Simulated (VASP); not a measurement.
# Al6O (P-3m1) in VASP: a series of runs

Runs on Al6O. Level: PBE. Tasks: single point, relaxation of cell and atoms.

All numbers are computed with VASP 6.6.1; they aren't measurements. Logs are shortened: lines on timing, memory, paths and dates and some standing lists are left out, and cuts for length are marked.

## Step 1: The cell of the first run

Symmetry: P-3m1, No. 164, trigonal system. Conventional cell: a = 2.832 Å, b = 2.832 Å, c = 14.581 Å, α = 90.00°, β = 90.00°, γ = 120.00°. Al (site symmetry 3m) has 12 Al at 2.83 to 2.88 Å within 3.7 Å. Al (site symmetry 3m) has 3 O at 2.18 Å and 9 Al at 2.83 to 2.84 Å within 2.9 Å. Al (site symmetry 3m) has 12 Al at 2.83 to 2.88 Å and 1 O at 3.76 Å within 3.8 Å. Within 2.9 Å of O (site symmetry -3m) lie 6 Al at 2.18 Å and 6 O at 2.83 Å.

## Step 2: Single point, PBE

INCAR reads:

```
PREC     = Accurate       # precision mode
ENCUT    = 520            # plane-wave cutoff, eV
EDIFF    = 1E-6           # SCF threshold, eV
ISMEAR   = 0              # smearing method
SIGMA    = 0.2            # smearing width, eV
LREAL    = False          # projectors in reciprocal space
LASPH    = True           # aspherical terms in the spheres
NELM     = 100            # most SCF steps
ALGO     = Normal         # electronic algorithm
ISIF     = 2              # what is computed and relaxed
LWAVE    = False          # write WAVECAR
LCHARG   = False          # write CHGCAR
GGA      = PE             # functional
NBANDS   = 21             # bands
```

KPOINTS reads:

```
Automatic mesh
0
Gamma
  6 6 2
```

POSCAR reads:

```
Al6O
1.0
    2.8323085988      0.0000000000      0.0000000000
   -1.4161542994      2.4528511979      0.0000000000
    0.0000000000      0.0000000000     14.5810650937
Al O
6 1
Direct
    0.6666666667      0.3333333333      0.4203425663
    0.3333333333      0.6666666667      0.5796574337
    0.6666666667      0.3333333333      0.9014676812
    0.3333333333      0.6666666667      0.0985323188
    0.0000000000      0.0000000000      0.2579472031
    0.0000000000      0.0000000000      0.7420527969
    0.0000000000      0.0000000000      0.0000000000
```

Potentials or basis: VASP PAW PBE potentials, release 64 (Al, O).

On the command line:

```bash
$ cat potpaw_PBE.64/Al/POTCAR potpaw_PBE.64/O/POTCAR > POTCAR
$ mpirun -np 1 vasp_std > vasp.out
```

OUTCAR:

```text
PREC = Accurate
   ENCUT = 520
   EDIFF = 1E-6
   ISMEAR = 0
   LREAL = False
   LASPH = True
   NELM = 100
   ISIF = 2
   GGA = PE

 ion  position               nearest neighbor table
   1  0.667  0.333  0.420-   2 2.84   2 2.84   2 2.84   5 2.88   5 2.88   5 2.88
   2  0.333  0.667  0.580-   1 2.84   1 2.84   1 2.84   6 2.88   6 2.88   6 2.88
   3  0.667  0.333  0.901-   7 2.18   7 2.18   7 2.18   6 2.84   6 2.84   6 2.84   4 3.31   4 3.31
                             4 3.31
   4  0.333  0.667  0.099-   7 2.18   7 2.18   7 2.18   5 2.84   5 2.84   5 2.84   3 3.31   3 3.31
                             3 3.31
   5  0.000  0.000  0.258-   4 2.84   4 2.84   4 2.84   1 2.88   1 2.88   1 2.88
   6  0.000  0.000  0.742-   3 2.84   3 2.84   3 2.84   2 2.88   2 2.88   2 2.88
   7  0.000  0.000  0.000-   3 2.18   4 2.18   4 2.18   3 2.18   3 2.18   4 2.18

  LATTYP: Found a hexagonal cell.
 ALAT       =     2.8323085988
 C/A-ratio  =     5.1481201942

  Lattice vectors:

 A1 = (   2.8323085988,   0.0000000000,   0.0000000000)
 A2 = (  -1.4161542994,   2.4528511979,   0.0000000000)
 A3 = (   0.0000000000,   0.0000000000,  14.5810650937)

Analysis of symmetry for initial positions (statically):
=====================================================================
 Subroutine PRICEL returns:
 Original cell was already a primitive cell.

 Routine SETGRP: Setting up the symmetry group for a
 hexagonal supercell.

 Subroutine GETGRP returns: Found 12 space group operations
 (whereof 12 operations were pure point group operations)
 out of a pool of 24 trial point group operations.

The static configuration has the point symmetry D_3d.

Analysis of symmetry for dynamics (positions and initial velocities):
=====================================================================
 Subroutine PRICEL returns:
 Original cell was already a primitive cell.

 Routine SETGRP: Setting up the symmetry group for a
 hexagonal supercell.

 Subroutine GETGRP returns: Found 12 space group operations
 (whereof 12 operations were pure point group operations)
 out of a pool of 24 trial point group operations.

The dynamic configuration has the point symmetry D_3d.

 Subroutine INISYM returns: Found 12 space group operations
 (whereof 12 operations are pure point group operations),
 and found     1 'primitive' translations

----------------------------------------------------------------------------------------

                                     Primitive cell

  volume of cell :     101.2980

  direct lattice vectors                    reciprocal lattice vectors
     2.832308599  0.000000000  0.000000000     0.353068871  0.203844408  0.000000000
    -1.416154299  2.452851198  0.000000000     0.000000000  0.407688816  0.000000000
     0.000000000  0.000000000 14.581065094     0.000000000  0.000000000  0.068582096

  length of vectors
     2.832308599  2.832308599 14.581065094     0.407688816  0.407688816  0.068582096

  position of ions in fractional coordinates (direct lattice)
     0.666666667  0.333333333  0.420342566
     0.333333333  0.666666667  0.579657434
     0.666666667  0.333333333  0.901467681
     0.333333333  0.666666667  0.098532319
     0.000000000  0.000000000  0.257947203
     0.000000000  0.000000000  0.742052797
     0.000000000  0.000000000  0.000000000

  ion indices of the primitive-cell ions
   primitive index   ion index
                 1           1
                 2           2
                 3           3
                 4           4
                 5           5
                 6           6
                 7           7

----------------------------------------------------------------------------------------

 KPOINTS: Automatic mesh

Automatic generation of k-mesh.
 Grid dimensions read from file:
 generate k-points for:    6    6    2

 Generating k-lattice:

  Cartesian coordinates                     Fractional coordinates (reciprocal lattice)
     0.058844812  0.033974068  0.000000000     0.166666667 -0.000000000  0.000000000
     0.000000000  0.067948136  0.000000000     0.000000000  0.166666667  0.000000000
     0.000000000  0.000000000  0.034291048     0.000000000  0.000000000  0.500000000

  Length of vectors
     0.067948136  0.067948136  0.034291048

  Shift w.r.t. Gamma in fractional coordinates (k-lattice)
     0.000000000  0.000000000  0.000000000

 Subroutine IBZKPT returns following result:
 ===========================================

 Found     14 irreducible k-points:

 Following reciprocal coordinates:
            Coordinates               Weight
  0.000000  0.000000  0.000000      1.000000
  0.166667  0.000000  0.000000      6.000000
  0.333333  0.000000  0.000000      6.000000
  0.500000  0.000000  0.000000      3.000000
  0.166667  0.166667  0.000000      6.000000
  0.333333  0.166667  0.000000     12.000000
  0.333333  0.333333  0.000000      2.000000
  0.000000  0.000000  0.500000      1.000000
  0.166667  0.000000  0.500000      6.000000
  0.333333  0.000000  0.500000      6.000000
  0.500000  0.000000  0.500000      3.000000
  0.166667  0.166667  0.500000      6.000000
  0.333333  0.166667  0.500000     12.000000
  0.333333  0.333333  0.500000      2.000000
   k-points           NKPTS =     14   k-points in BZ     NKDIM =     14   number of bands    NBANDS=     21
   number of dos      NEDOS =    301   number of ions     NIONS =      7
   total plane-waves  NPLWV =  62208
   dimension x,y,z NGX =    24 NGY =   24 NGZ =  108
   dimension x,y,z NGXF=    48 NGYF=   48 NGZF=  216
   ions per type =               6   1
   NGX,Y,Z   is equivalent  to a cutoff of  14.09, 14.09, 12.31 a.u.
   NGXF,Y,Z  is equivalent  to a cutoff of  28.17, 28.17, 24.63 a.u.
 SYSTEM =  unknown system
   PREC   = accura    normal or accurate (medium, high low for compatibility)
   ISTART =      0    job   : 0-new  1-cont  2-samecut
   ICHARG =      2    charge: 1-file 2-atom 10-const
   ISPIN  =      1    spin polarized calculation?
   LNONCOLLINEAR =      F non collinear calculations
   LSORBIT =      F    spin-orbit coupling
   LASPH  =      T    aspherical Exc in radial PAW
   ENCUT  =  520.0 eV  38.22 Ry    6.18 a.u.   5.27  5.27 27.11*2*pi/ulx,y,z
   NELM   =    100;   NELMIN=  2; NELMDL= -5     # of ELM steps
   EDIFF  = 0.1E-05   stopping-criterion for ELM
   LREAL  =      F    real-space projection
   EDIFFG = 0.1E-04   stopping-criterion for IOM
   NSW    =      0    number of steps for IOM
   IBRION =     -1    ionic relax: 0-MD 1-quasi-New 2-CG
   NFREE  =      0    steps in history (QN), initial steepest desc. (CG)
   ISIF   =      2    stress and relaxation
   ISYM   =      2    0-nonsym 1-usesym 2-fastsym
   POTIM  = 0.5000    time-step for ionic-motion
   TEBEG  =    0.0;   TEEND  =   0.0 temperature during run
   PSTRESS=    0.0 pullay stress
   NELECT =      24.0000    total number of electrons
   NUPDOWN=      -1.0000    fix difference up-down
   EMIN   =  10.00;   EMAX   =-10.00  energy-range for DOS
   EFERMI =   0.00;   METHOD = LEGACY
   ISMEAR =     0;   SIGMA  =   0.20  broadening in eV -4-tet -1-fermi 0-gaus
   EFERMI_NEDOS =   21; number of points for ismear=-14 and -15
   IALGO  =     38    algorithm
   IMIX   =      4    mixing-type and parameters
     AMIX     =   0.40;   BMIX     =  1.00
     AMIX_MAG =   1.60;   BMIX_MAG =  1.00
  volume/ion in A,a.u.               =      14.47        97.66
  Fermi-wavevector in a.u.,A,eV,Ry     =   1.013005  1.914302 13.962014  1.026179
  Thomas-Fermi vector in A             =   2.146148
   LORBIT       =      0    0 simple, 1 ext, 2 COOP (PROOUT), +10 PAW based schemes
   GGA     = PE    functional components
   LHFCALC =     F    Hartree Fock is set to
   AEXX    =    0.0000 exact exchange contribution
   IVDW    =     0    specifies the selected vdW correction
   LEPSILON=     F    determine dielectric tensor
   LRPA    =     F    only Hartree local field effects (RPA)
 non-spin polarized calculation
 Gauss-broadening in eV      SIGMA  =   0.20
  energy-cutoff  :      520.00
  volume of cell :      101.30
 maximum number of plane-waves:      2752
 NGX is ok and might be reduce to    24
   NGX = 11   NGY = 11   NGZ = 55

 number of electron      23.9999997 magnetization

 Free energy of the ion-electron system (eV)
  ---------------------------------------------------
  ext. energy  EPLUGINS =         0.00000000
  ---------------------------------------------------
  free energy    TOTEN  =       -30.53495195 eV

  energy without entropy =      -30.50437516  energy(sigma->0) =      -30.51966355

 E-fermi :   8.5291     XC(G=0): -10.4785

 val. band max:        8.4347276084   @ k =   0.3333   0.0000   0.0000
 cond. band min:       8.5357585955   @ k =   0.5000   0.0000   0.5000
 fundamental gap:      0.1010309872
 Fermi energy:         8.5291011322

 k-point     1 :       0.0000    0.0000    0.0000
  band No.  band energies     occupation
      1     -13.0808      2.00000
      2      -2.5703      2.00000
      3      -2.5348      2.00000
      4      -1.0598      2.00000
      5      -1.0050      2.00000
      6       1.7076      2.00000
[... 13 lines left out ...]
     20      19.7168      0.00000
     21      19.8907      0.00000

 k-point     2 :       0.1667    0.0000    0.0000
  band No.  band energies     occupation
      1     -12.8053      2.00000
      2      -1.9547      2.00000
      3      -1.8583      2.00000
      4      -0.4535      2.00000
      5      -0.3858      2.00000
      6       2.0918      2.00000
[... 13 lines left out ...]
     20      16.7796      0.00000
     21      16.9154      0.00000
[... 247 lines left out ...]
      5       2.2782      2.00000
      6       2.8390      2.00000
[... 13 lines left out ...]
     20      12.4869      0.00000
     21      12.8356      0.00000

 k-point    14 :       0.3333    0.3333    0.5000
  band No.  band energies     occupation
      1     -11.6500      2.00000
      2       0.5367      2.00000
      3       0.5367      2.00000
      4       1.4181      2.00000
      5       5.3641      2.00000
      6       5.3641      2.00000
[... 13 lines left out ...]
     20      12.0610      0.00000
     21      12.0611      0.00000

------------------------ aborting loop because EDIFF is reached ----------------------------------------

  FORCE on cell =-STRESS in cart. coord.  units (eV):
  Direction    XX          YY          ZZ          XY          YZ          ZX
  --------------------------------------------------------------------------------------
  -------------------------------------------------------------------------------------
  Total        0.2285277      0.2285277      0.1547992      0.0000000      0.0000000     -0.0000000
  in kB        3.6145019      3.6145019      2.4483766      0.0000000      0.0000000     -0.0000000
  external PRESSURE =       3.2257935 kB  Pullay stress =       0.0000000 kB

 VOLUME and BASIS-vectors are now :
 -----------------------------------------------------------------------------
  energy-cutoff  :      520.00
  volume of cell :      101.30
      direct lattice vectors                 reciprocal lattice vectors
     2.832308599  0.000000000  0.000000000     0.353068871  0.203844408  0.000000000
    -1.416154299  2.452851198  0.000000000     0.000000000  0.407688816  0.000000000
     0.000000000  0.000000000 14.581065094     0.000000000  0.000000000  0.068582096

 POSITION                                       TOTAL-FORCE (eV/Angst)
 -----------------------------------------------------------------------------------
      1.41615      0.81762      6.12904         0.000000     -0.000000     -0.024224
     -0.00000      1.63523      8.45202         0.000000      0.000000      0.024224
      1.41615      0.81762     13.14436        -0.000000      0.000000     -0.046007
     -0.00000      1.63523      1.43671         0.000000     -0.000000      0.046007
      0.00000      0.00000      3.76114        -0.000000      0.000000      0.014360
      0.00000      0.00000     10.81992         0.000000      0.000000     -0.014360
      0.00000      0.00000      0.00000         0.000000      0.000000      0.000000
 -----------------------------------------------------------------------------------
    total drift:                               -0.000000      0.000000     -0.000000

  FREE ENERGIE OF THE ION-ELECTRON SYSTEM (eV)
  ---------------------------------------------------
  free  energy   TOTEN  =       -30.5349519465 eV

  energy  without entropy=      -30.5043751573  energy(sigma->0) =      -30.51966355
```

Wall time 15 s (1 thread of Intel Xeon 6975P-C (Granite Rapids), shared host); peak memory 0.23 GiB.

What came out:

```
Free energy            : -30.5350 eV
Pressure               : 0.3 GPa
Largest force          : 0.046 eV/Å
Band gap on the k mesh : zero (bands 12 and 13 overlap by 3.79 eV)
```

Forces on the atoms (eV/Å):
```
Al   0.000  0.000 -0.024
Al   0.000  0.000  0.024
Al   0.000  0.000 -0.046
Al   0.000  0.000  0.046
Al   0.000  0.000  0.014
Al   0.000  0.000 -0.014
O    0.000  0.000  0.000
```

Levels at points of the mesh, in eV from the Fermi level:
```
           k point  band 10  band 11  band 12  band 13  band 14  band 15
(0.00, 0.00, 0.00)    -2.89    -2.39     1.85     1.93     5.88     6.93
(0.50, 0.00, 0.00)    -3.56    -2.49    -1.90    -0.64    -0.36     0.61
(0.00, 0.00, 0.50)    -4.34    -0.61    -0.14     3.84     4.34     8.45
(0.50, 0.00, 0.50)    -3.03    -2.71    -1.74    -1.27     0.01     1.31
```

Caveat: the k points lie up to 0.43 Å⁻¹ apart, too coarse for converged energies and pressures of a metal.

## Step 3: Single point, PBE

This run uses another cell than the first one, of 14.53 Å³/atom.

INCAR reads:

```
PREC = Accurate
ENCUT = 520
EDIFF = 1E-6
ISMEAR = 0
SIGMA = 0.1
LREAL = F
LASPH = T
NELM = 80
ALGO = Normal
ISIF = 2
LWAVE = F
LCHARG = T
GGA = PE
LELF = T
LVHAR = T
NBANDS = 21
```

KPOINTS reads:

```
regular mesh
0
Gamma
  12 12 2
```

POSCAR reads:

```
Al6O
1.0
    2.8543818357      0.0000000000      0.0000000000
   -1.4271909179      2.4719671818      0.0000000000
    0.0000000000      0.0000000000     14.4148711093
Al O
6 1
Direct
    0.6666666667      0.3333333333      0.4192811826
    0.3333333333      0.6666666667      0.5807188174
    0.6666666667      0.3333333333      0.9000091744
    0.3333333333      0.6666666667      0.0999908256
    0.0000000000      0.0000000000      0.2601404563
    0.0000000000      0.0000000000      0.7398595437
    0.0000000000      0.0000000000      0.0000000000
```

Potentials or basis: VASP PAW PBE potentials, release 64 (Al, O).

On the command line:

```bash
$ cat potpaw_PBE.64/Al/POTCAR potpaw_PBE.64/O/POTCAR > POTCAR
$ mpirun -np 1 vasp_std > vasp.out
```

It took 35 s on 1 thread of Intel Xeon 6975P-C (Granite Rapids), shared host; peak memory 0.25 GiB.

Results (log left out):

* Free energy: -30.3585 eV
* Pressure: 0.0 GPa
* Band gap on the k mesh: zero (bands 12 and 13 overlap by 4.05 eV)

Forces on the atoms (eV/Å):
```
Al   0.000  0.000  0.002
Al   0.000  0.000 -0.002
Al   0.000  0.000  0.002
Al   0.000  0.000 -0.002
Al   0.000  0.000  0.000
Al   0.000  0.000  0.000
O    0.000  0.000  0.000
```

Levels at points of the mesh, in eV from the Fermi level:
```
           k point  band 9  band 10  band 11  band 12  band 13  band 14
(0.00, 0.00, 0.00)   -4.34    -2.61    -2.19     2.11     2.12     6.19
(0.50, 0.00, 0.00)   -3.63    -3.48    -2.49    -1.87    -0.57    -0.33
(0.00, 0.00, 0.50)   -4.34    -4.24    -0.33     0.05     4.01     4.65
(0.50, 0.00, 0.50)   -3.80    -2.98    -2.70    -1.71    -1.22     0.07
```

(Continued in part 2 of 2.)

The gap in the log of VASP goes by the Fermi energy; the results here count the filled bands.
